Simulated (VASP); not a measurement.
## As: relaxation of cell and atoms with PBE

Crystal: As.

```
As
1.0
     5.21034    0.00000    0.00000
     0.00000    5.21034    0.00000
     0.00000    0.00000    3.17236
As
4
Direct
  0.79741 0.79741 0.00000
  0.20259 0.20259 0.00000
  0.70259 0.29741 0.50000
  0.29741 0.70259 0.50000
```

```json
{
  "Program": "VASP 6.6.1",
  "Task": "relaxation of cell and atoms",
  "Functional": "PBE",
  "Potentials or basis": "VASP PAW PBE potentials, release 64 (As)",
  "Cutoff": "600 eV",
  "k mesh": "4 × 4 × 6",
  "Occupations": "gaussian, width 0.1 eV",
  "Spin": "no spin polarisation",
  "Dipole correction": "no",
  "Further INCAR settings": "ALGO = Normal; EDIFF = 1e-06; IBRION = 2; EDIFFG = -0.04; NSW = 90; ISIF = 3"
}
```

```yaml
Relaxed_volume: 19.37 Å³/atom
Relaxed_cell: a = 5.138 Å, b = 5.138 Å, c = 2.935 Å, α = 90.00°, β = 90.00°, γ = 90.00°
Space_group_after_relaxing_to_0.1_Å: P4_2/mnm (No. 136)
Energy_gained_by_relaxing: 60.8 meV/atom
Ionic_steps: 12
Pressure_after_relaxing: -0.1 GPa
Largest_force_after_relaxing: 0.032 eV/Å
```

Forces in eV/Å, atoms in the order of the input:
```
As  -0.023 -0.023  0.000
As   0.023  0.023  0.000
As   0.023 -0.023  0.000
As  -0.023  0.023  0.000
```

The path:
| step | energy change (eV) | largest force (eV/Å) | pressure (GPa) | volume (Å³) |
| --- | --- | --- | --- | --- |
| 1 | 0.0000 | 0.0914 | -6.94 | 86.12 |
| 2 | -0.1967 | 0.1246 | 2.93 | 75.00 |
| 3 | -0.2157 | 0.1165 | 0.25 | 77.30 |
| 4 | -0.2261 | 0.1007 | 0.27 | 77.23 |
| 5 | -0.2283 | 0.0855 | 0.29 | 77.20 |
| 6 | -0.2363 | 0.0505 | 0.29 | 77.13 |
| 7 | -0.2378 | 0.0279 | 0.59 | 76.97 |
| 8 | -0.2424 | 0.0354 | 0.37 | 77.06 |
| 9 | -0.2427 | 0.0329 | 0.42 | 77.04 |
| 10 | -0.2427 | 0.0335 | 0.41 | 77.04 |
| 11 | -0.2430 | 0.0305 | -0.41 | 77.80 |
| 12 | -0.2434 | 0.0319 | -0.06 | 77.47 |

Final structure:
```xyz
4
Lattice="5.1380 0.0000 0.0000 0.0000 5.1380 0.0000 0.0000 0.0000 2.9347" Properties=species:S:1:pos:R:3 pbc="T T T"
As    4.0809    4.0809    0.0000
As    1.0571    1.0571    0.0000
As    3.6261    1.5119    1.4673
As    1.5119    3.6261    1.4673
```

Levels at points of the mesh, in eV from the Fermi level:
```
           k point  band 6  band 7  band 8  band 9  band 10  band 11  band 12  band 13  band 14
(0.00, 0.00, 0.00)   -5.95   -3.39   -3.39    0.64     1.19     4.29     4.29     5.13     5.23
(0.50, 0.00, 0.00)   -5.75   -1.77   -1.77    1.25     1.25     2.37     2.37     4.48     4.48
(0.50, 0.50, 0.00)   -1.55   -1.30   -1.30   -0.65    -0.65     0.81     0.81     3.33     3.33
(0.00, 0.00, 0.50)   -4.12   -3.77   -3.77   -2.21    -2.21    -1.40    -1.40     0.32     0.32
(0.50, 0.00, 0.50)   -4.90   -4.12   -4.12   -2.07    -2.07    -1.04    -1.04     1.25     1.25
(0.50, 0.50, 0.50)   -6.28   -6.03   -6.03    1.43     1.43     1.77     1.77     1.78     1.78
```

Run time: 3.5 min on 1 thread of Intel(R) Xeon(R) Platinum 8259CL CPU @ 2.50GHz (Skylake/Cascade Lake) (shared host), peak memory 0.23 GiB.

Caveat: the highest band isn't always empty, so the run may have too few bands.

A closer look at the VASP input:

There is a warning in the output of the VASP run above:

```
Your highest band is occupied at some k-points! Unless you are
performing a calculation for an insulator or semiconductor, without
unoccupied bands, you have included TOO FEW BANDS!! Please increase
the parameter NBANDS in file INCAR to ensure that the highest band
is unoccupied at all k-points. It is always recommended to include
a few unoccupied bands to accelerate the convergence of
molecular-dynamics runs (even for insulators or semiconductors),
since the presence of unoccupied bands improves wavefunction
prediction and helps to suppress 'band-crossings'.
```

With 14 bands the highest one wasn't always empty. A run without an empty band can't tell whether further states should be occupied, and if they should, its results are off.

The run was repeated with this line in the INCAR, and nothing else changed:

```
NBANDS = 20
```

The warning no longer appears.

|  | first run | second run |
| --- | --- | --- |
| relaxed volume per atom (Å³) | 19.37 | 19.37 |
| relaxed length of the first cell vector (Å) | 5.138 | 5.138 |
| relaxed length of the third cell vector (Å) | 2.935 | 2.935 |

Here the values hardly move, which could only be known by checking.

Both runs used VASP 6.6.1, the later one in a build with local bug fixes. The second took 106 s on one core of an Intel Xeon 6975P-C, on a shared host.

Launch command:

```sh
cat potpaw_PBE.64/As/POTCAR > POTCAR
mpirun -np 1 vasp_std > vasp.out
```
